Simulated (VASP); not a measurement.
# Ru (P6_3/mmc) in VASP: further runs, part 2 of 2

VASP 6.6.1. Earlier steps stand in the parts before.

## 4. Vibrations by perturbation theory, PBE

This run uses another cell than the first one, of 12.59 Å³/atom.

Input file INCAR:

```
  ALGO = Normal
  EDIFF = 1E-8
  ENCUT = 500
  GGA = PE
  GGA_COMPAT = F
  IBRION = 8
  ISIF = 2
  ISMEAR = -1
  LASPH = T
  LCHARG = F
  LREAL = F
  LWAVE = F
  NBANDS = 21
  NELM = 120
  NSW = 1
  PREC = Accurate
  SIGMA = 0.15
```

Input file KPOINTS:

```
k-points
0
Gamma
  18 18 10
```

Input file POSCAR:

```
Ru
1.0
    2.6376255763      0.0000000000      0.0000000000
   -1.3188127882      2.2842507547      0.0000000000
    0.0000000000      0.0000000000      4.1792259207
Ru
2
Direct
    0.3333333333      0.6666666667      0.2500000000
    0.6666666667      0.3333333333      0.7500000000
```

Potentials or basis: VASP PAW PBE potentials, release 64 (Ru_pv).

Run with:

```
$ cat potpaw_PBE.64/Ru_pv/POTCAR > POTCAR
$ mpirun -np 1 vasp_std > vasp.out
```

OUTCAR:

```text
EDIFF = 1E-8
   ENCUT = 500
   GGA = PE
   IBRION = 8
   ISIF = 2
   ISMEAR = -1
   LASPH = T
   LREAL = F
   NELM = 120
   NSW = 1
   PREC = Accurate

 ion  position               nearest neighbor table
   1  0.333  0.667  0.250-   2 2.59   2 2.59   2 2.59   2 2.59   2 2.59   2 2.59
   2  0.667  0.333  0.750-   1 2.59   1 2.59   1 2.59   1 2.59   1 2.59   1 2.59

  LATTYP: Found a hexagonal cell.
 ALAT       =     2.6376255763
 C/A-ratio  =     1.5844651941

  Lattice vectors:

 A1 = (   2.6376255763,   0.0000000000,   0.0000000000)
 A2 = (  -1.3188127882,   2.2842507547,   0.0000000000)
 A3 = (   0.0000000000,   0.0000000000,   4.1792259207)

Analysis of symmetry for initial positions (statically):
=====================================================================
 Subroutine PRICEL returns:
 Original cell was already a primitive cell.

 Routine SETGRP: Setting up the symmetry group for a
 hexagonal supercell.

 Subroutine GETGRP returns: Found 24 space group operations
 (whereof 12 operations were pure point group operations)
 out of a pool of 24 trial point group operations.

The static configuration has the point symmetry D_3d.
 The point group associated with its full space group is D_6h.

Analysis of symmetry for dynamics (positions and initial velocities):
=====================================================================
 Subroutine PRICEL returns:
 Original cell was already a primitive cell.

 Routine SETGRP: Setting up the symmetry group for a
 hexagonal supercell.

 Subroutine GETGRP returns: Found 24 space group operations
 (whereof 12 operations were pure point group operations)
 out of a pool of 24 trial point group operations.

The dynamic configuration has the point symmetry D_3d.
[... 765 lines left out ...]
  energy  without entropy=      -18.1796885978  energy(sigma->0) =      -18.23503784

[... ionic steps 2 to 3 ...]

--------------------------------------- Ionic step        4  -------------------------------------------

------------------------ aborting loop because EDIFF is reached ----------------------------------------

[... ionic steps 5 to 5 ...]

--------------------------------------- Ionic step        6  -------------------------------------------

 Free energy of the ion-electron system (eV)
  ---------------------------------------------------
  ---------------------------------------------------
  free energy    TOTEN  =        -0.74404721 eV

  energy without entropy =       -0.74404721

------------------------ aborting loop because EDIFF is reached ----------------------------------------

 INTERNAL STRAIN TENSOR  FOR ION    1  DIRECTION 3   (eV/Angst):
 -----------------------------------------------------------------------------
    -0.06358  0.00000 -0.00000
     0.00000 -0.06358 -0.00000
    -0.00000  0.00000  0.13415

 INTERNAL STRAIN TENSOR FOR ION    2 for displacements in x,y,z  (eV/Angst):
          X           Y           Z          XY          YZ          ZX
  --------------------------------------------------------------------------------
  x    -0.00000     0.00000     0.00000     4.35553     0.00000     0.00000
  y     4.35553    -4.35553    -0.00000     0.00000     0.00000     0.00000
  z     0.00000     0.00000     0.00000    -0.00000     0.00000     0.00000

 SECOND DERIVATIVES (NOT SYMMETRIZED)
 ------------------------------------
               1X          1Y          1Z          2X          2Y          2Z
  1X    -8.807414    0.000000    0.000000    8.807414   -0.000000    0.000000
  1Y     0.000000   -8.807414    0.000000   -0.000000    8.807414    0.000000
  1Z    -0.000000   -0.000000  -18.355125    0.000000    0.000000   18.355125
  2X     8.807414   -0.000000    0.000000   -8.807414    0.000000    0.000000
  2Y    -0.000000    8.807414    0.000000    0.000000   -8.807414    0.000000
  2Z     0.000000    0.000000   18.355125   -0.000000   -0.000000  -18.355125

 Eigenvectors and eigenvalues of the dynamical matrix
 ----------------------------------------------------

   1 f  =    9.421787 THz    59.198832 2PiTHz  314.276977 cm-1    38.965361 meV
             X         Y         Z           dx          dy          dz
     -0.000000  1.522834  1.044806     0.000000    0.000000    0.707107
      1.318813  0.761417  3.134419    -0.000000    0.000000   -0.707107
[... 16 lines left out ...]
   5 f  =    0.000000 THz     0.000000 2PiTHz    0.000002 cm-1     0.000000 meV
             X         Y         Z           dx          dy          dz
     -0.000000  1.522834  1.044806     0.696771   -0.120231    0.007374
      1.318813  0.761417  3.134419     0.696771   -0.120231    0.007374

   6 f/i=    0.000000 THz     0.000001 2PiTHz    0.000003 cm-1     0.000000 meV
             X         Y         Z           dx          dy          dz
     -0.000000  1.522834  1.044806     0.120427    0.696263   -0.026745
      1.318813  0.761417  3.134419     0.120427    0.696263   -0.026745

--------------------------------------------------------------------------------------------------------

 ELASTIC MODULI CONTR FROM IONIC RELAXATION (kBar)
 Direction    XX          YY          ZZ          XY          YZ          ZX
 --------------------------------------------------------------------------------
 XX        -137.0539    137.0539      0.0000      0.0000     -0.0000     -0.0000
 YY         137.0539   -137.0539     -0.0000      0.0000      0.0000      0.0000
 ZZ           0.0000     -0.0000     -0.0000     -0.0000      0.0000      0.0000
 XY           0.0000      0.0000     -0.0000   -137.0539      0.0000      0.0000
 YZ          -0.0000      0.0000      0.0000      0.0000     -0.0000     -0.0000
 ZX          -0.0000      0.0000      0.0000      0.0000     -0.0000     -0.0000
 --------------------------------------------------------------------------------
```

stdout:

```text
POSCAR found type information on POSCAR Ru
 POSCAR found :  1 types and       2 ions
 scaLAPACK will be used
 LDA part: xc-table for (Slater+PW92), standard interpolation
 POSCAR, INCAR and KPOINTS ok, starting setup
 FFT: planning ... GRIDC
 FFT: planning ... GRID_SOFT
 FFT: planning ... GRID
 WAVECAR not read
 entering main loop
 Linear response reoptimize wavefunctions to high precision
 Linear response DOF=           2
 Linear response progress:
 first order change of Fermi-energy  -0.40050E-05
 force on displaced ion       1 direction 1 :  -8.807   0.001   0.000
 Linear response progress:
 first order change of Fermi-energy   0.82184E-04
 force on displaced ion       1 direction 3 :   0.000  -0.000 -18.355
 Linear response finished
```

Run time: 27 min. Hardware: 1 thread of Oxide Virtual Turin-like, shared host; peak memory 0.87 GiB.

What came out:

```
Highest phonon frequency at Γ : 314 cm⁻¹
```

Phonon frequencies in cm⁻¹ (negative: imaginary):
```tsv
q point	frequencies
(0.000, 0.000, 0.000)	0 0 0 218 218 314
```

Caveat: the cell stands under pressure or tension, which shifts response properties.

## 5. Vibrations by perturbation theory, PBE

This run uses another cell than the first one, of 13.10 Å³/atom.

Input file INCAR:

```
SYSTEM = Ru
ALGO     = Normal         ! electronic algorithm
EDIFF    = 1E-8           ! SCF threshold, eV
ENCUT    = 500            ! plane-wave cutoff, eV
GGA      = PE             ! functional
GGA_COMPAT= .False.      
IBRION   = 8              ! ionic algorithm
ISIF     = 2              ! what is computed and relaxed
ISMEAR   = -1             ! smearing method
LASPH    = .True.         ! aspherical terms in the spheres
LCHARG   = .False.        ! write CHGCAR
LREAL    = .False.        ! projectors in reciprocal space
LWAVE    = .False.        ! write WAVECAR
NELM     = 120            ! most SCF steps
NSW      = 1              ! ionic steps
PREC     = Accurate       ! precision mode
SIGMA    = 0.15           ! smearing width, eV
```

Input file KPOINTS:

```
k-points
0
Gamma
  18 18 10
  0 0 0
```

Input file POSCAR:

```
Ru
1.0
    2.6739630167      0.0000000000      0.0000000000
   -1.3369815084      2.3157199012      0.0000000000
    0.0000000000      0.0000000000      4.2303420288
Ru
2
Direct
    0.3333333333      0.6666666667      0.2500000000
    0.6666666667      0.3333333333      0.7500000000
```

Potentials or basis: VASP PAW PBE potentials, release 64 (Ru_pv).

Run with:

```
$ cat potpaw_PBE.64/Ru_pv/POTCAR > POTCAR
$ mpirun -np 1 vasp_std > vasp.out
```

OUTCAR:

```text
SYSTEM = Ru
   EDIFF = 1E-8
   ENCUT = 500
   GGA = PE
   IBRION = 8
   ISIF = 2
   ISMEAR = -1
   LASPH = .True.
   LREAL = .False.
   NELM = 120
   NSW = 1
   PREC = Accurate

 ion  position               nearest neighbor table
   1  0.333  0.667  0.250-   2 2.62   2 2.62   2 2.62   2 2.62   2 2.62   2 2.62
   2  0.667  0.333  0.750-   1 2.62   1 2.62   1 2.62   1 2.62   1 2.62   1 2.62

  LATTYP: Found a hexagonal cell.
 ALAT       =     2.6739630167
 C/A-ratio  =     1.5820495655

  Lattice vectors:

 A1 = (   2.6739630167,   0.0000000000,   0.0000000000)
 A2 = (  -1.3369815084,   2.3157199012,   0.0000000000)
 A3 = (   0.0000000000,   0.0000000000,   4.2303420288)

Analysis of symmetry for initial positions (statically):
=====================================================================
 Subroutine PRICEL returns:
 Original cell was already a primitive cell.

 Routine SETGRP: Setting up the symmetry group for a
 hexagonal supercell.

 Subroutine GETGRP returns: Found 24 space group operations
 (whereof 12 operations were pure point group operations)
 out of a pool of 24 trial point group operations.

The static configuration has the point symmetry D_3d.
 The point group associated with its full space group is D_6h.

Analysis of symmetry for dynamics (positions and initial velocities):
=====================================================================
 Subroutine PRICEL returns:
 Original cell was already a primitive cell.

 Routine SETGRP: Setting up the symmetry group for a
 hexagonal supercell.
[... 694 lines left out ...]

  FREE ENERGIE OF THE ION-ELECTRON SYSTEM (eV)
  ---------------------------------------------------
  free  energy   TOTEN  =       -18.4570589421 eV

  energy  without entropy=      -18.3390826621  energy(sigma->0) =      -18.39807080

[... ionic steps 2 to 3 ...]

--------------------------------------- Ionic step        4  -------------------------------------------

------------------------ aborting loop because EDIFF is reached ----------------------------------------

[... ionic steps 5 to 5 ...]

--------------------------------------- Ionic step        6  -------------------------------------------

 Free energy of the ion-electron system (eV)
  ---------------------------------------------------
  ---------------------------------------------------
  free energy    TOTEN  =        -0.74239484 eV

  energy without entropy =       -0.74239484

------------------------ aborting loop because EDIFF is reached ----------------------------------------

 INTERNAL STRAIN TENSOR  FOR ION    1  DIRECTION 3   (eV/Angst):
 -----------------------------------------------------------------------------
    -0.06142  0.00000  0.00000
     0.00000 -0.06142  0.00000
     0.00000  0.00000  0.13006

 INTERNAL STRAIN TENSOR FOR ION    2 for displacements in x,y,z  (eV/Angst):
          X           Y           Z          XY          YZ          ZX
  --------------------------------------------------------------------------------
  x    -0.00000     0.00000     0.00000     3.55614     0.00000     0.00000
  y     3.55614    -3.55614     0.00000     0.00000     0.00000     0.00000
  z     0.00000     0.00000     0.00000     0.00000     0.00000     0.00000

 SECOND DERIVATIVES (NOT SYMMETRIZED)
 ------------------------------------
               1X          1Y          1Z          2X          2Y          2Z
  1X    -7.854701    0.000000    0.000000    7.854701   -0.000000    0.000000
  1Y     0.000000   -7.854701    0.000000   -0.000000    7.854701    0.000000
  1Z     0.000000    0.000000  -15.078731   -0.000000   -0.000000   15.078731
  2X     7.854701   -0.000000    0.000000   -7.854701    0.000000    0.000000
  2Y    -0.000000    7.854701    0.000000    0.000000   -7.854701    0.000000
  2Z    -0.000000   -0.000000   15.078731    0.000000    0.000000  -15.078731

 Eigenvectors and eigenvalues of the dynamical matrix
 ----------------------------------------------------

   1 f  =    8.539589 THz    53.655823 2PiTHz  284.850041 cm-1    35.316888 meV
             X         Y         Z           dx          dy          dz
     -0.000000  1.543813  1.057586     0.000000    0.000000   -0.707107
      1.336982  0.771907  3.172757    -0.000000    0.000000    0.707107
[... 16 lines left out ...]
   5 f  =    0.000000 THz     0.000000 2PiTHz    0.000000 cm-1     0.000000 meV
             X         Y         Z           dx          dy          dz
     -0.000000  1.543813  1.057586    -0.000000   -0.000000    0.707107
      1.336982  0.771907  3.172757     0.000000    0.000000    0.707107

   6 f/i=    0.000000 THz     0.000000 2PiTHz    0.000001 cm-1     0.000000 meV
             X         Y         Z           dx          dy          dz
     -0.000000  1.543813  1.057586     0.474248    0.524489   -0.000000
      1.336982  0.771907  3.172757     0.474248    0.524489    0.000000

--------------------------------------------------------------------------------------------------------

 ELASTIC MODULI CONTR FROM IONIC RELAXATION (kBar)
 Direction    XX          YY          ZZ          XY          YZ          ZX
 --------------------------------------------------------------------------------
 XX         -98.4738     98.4738      0.0000      0.0000      0.0000      0.0000
 YY          98.4738    -98.4738     -0.0000      0.0000      0.0000      0.0000
 ZZ           0.0000     -0.0000     -0.0000     -0.0000      0.0000      0.0000
 XY           0.0000      0.0000     -0.0000    -98.4738      0.0000      0.0000
 YZ           0.0000      0.0000      0.0000      0.0000      0.0000      0.0000
 ZX           0.0000      0.0000      0.0000      0.0000      0.0000      0.0000
 --------------------------------------------------------------------------------
```

stdout:

```text
POSCAR found type information on POSCAR Ru
 POSCAR found :  1 types and       2 ions
 scaLAPACK will be used
 LDA part: xc-table for (Slater+PW92), standard interpolation
 POSCAR, INCAR and KPOINTS ok, starting setup
 FFT: planning ... GRIDC
 FFT: planning ... GRID_SOFT
 FFT: planning ... GRID
 WAVECAR not read
 entering main loop
[... 13 lines left out ...]
 -----------------------------------------------------------------------------

 Linear response reoptimize wavefunctions to high precision
 Linear response DOF=           2
 Linear response progress:
 first order change of Fermi-energy  -0.13329E-05
 force on displaced ion       1 direction 1 :  -7.855   0.000   0.000
 Linear response progress:
 first order change of Fermi-energy   0.94447E-04
 force on displaced ion       1 direction 3 :   0.000  -0.000 -15.079
 Linear response finished
```

Run time: 31 min. Hardware: 1 thread of Oxide Virtual Turin-like, shared host; peak memory 0.82 GiB.

Results:

```yaml
Highest_phonon_frequency_at_Γ: 285 cm⁻¹
```

Phonon frequencies in cm⁻¹ (negative: imaginary):
```
              q point        frequencies
(0.000, 0.000, 0.000)  0 0 0 206 206 285
```

Caveat: the cell stands under pressure or tension, which shifts response properties.

A closer look at the VASP input:

There is a warning in the output of one of the VASP runs behind these results (Ru, PBE, 18×18×10 mesh):

```
Your highest band is occupied at some k-points! Unless you are
performing a calculation for an insulator or semiconductor, without
unoccupied bands, you have included TOO FEW BANDS!! Please increase
the parameter NBANDS in file INCAR to ensure that the highest band
is unoccupied at all k-points. It is always recommended to include
a few unoccupied bands to accelerate the convergence of
molecular-dynamics runs (even for insulators or semiconductors),
since the presence of unoccupied bands improves wavefunction
prediction and helps to suppress 'band-crossings'.
```

With 18 bands the highest one wasn't always empty. A run without an empty band can't tell whether further states should be occupied, and if they should, its results are off.

The run was repeated with this line in the INCAR, all else as before:

```
NBANDS = 26
```

The warning no longer appears.

|  | first run | second run |
| --- | --- | --- |
| highest mode of the calculated cell (cm⁻¹) | 285 | 285 |

Here the values hardly move, which could only be known by checking.

Both runs used VASP 6.6.1, the later one in a build with local bug fixes. The second took 5.3 min on one core of an Intel Xeon 6975P-C, on a shared host.
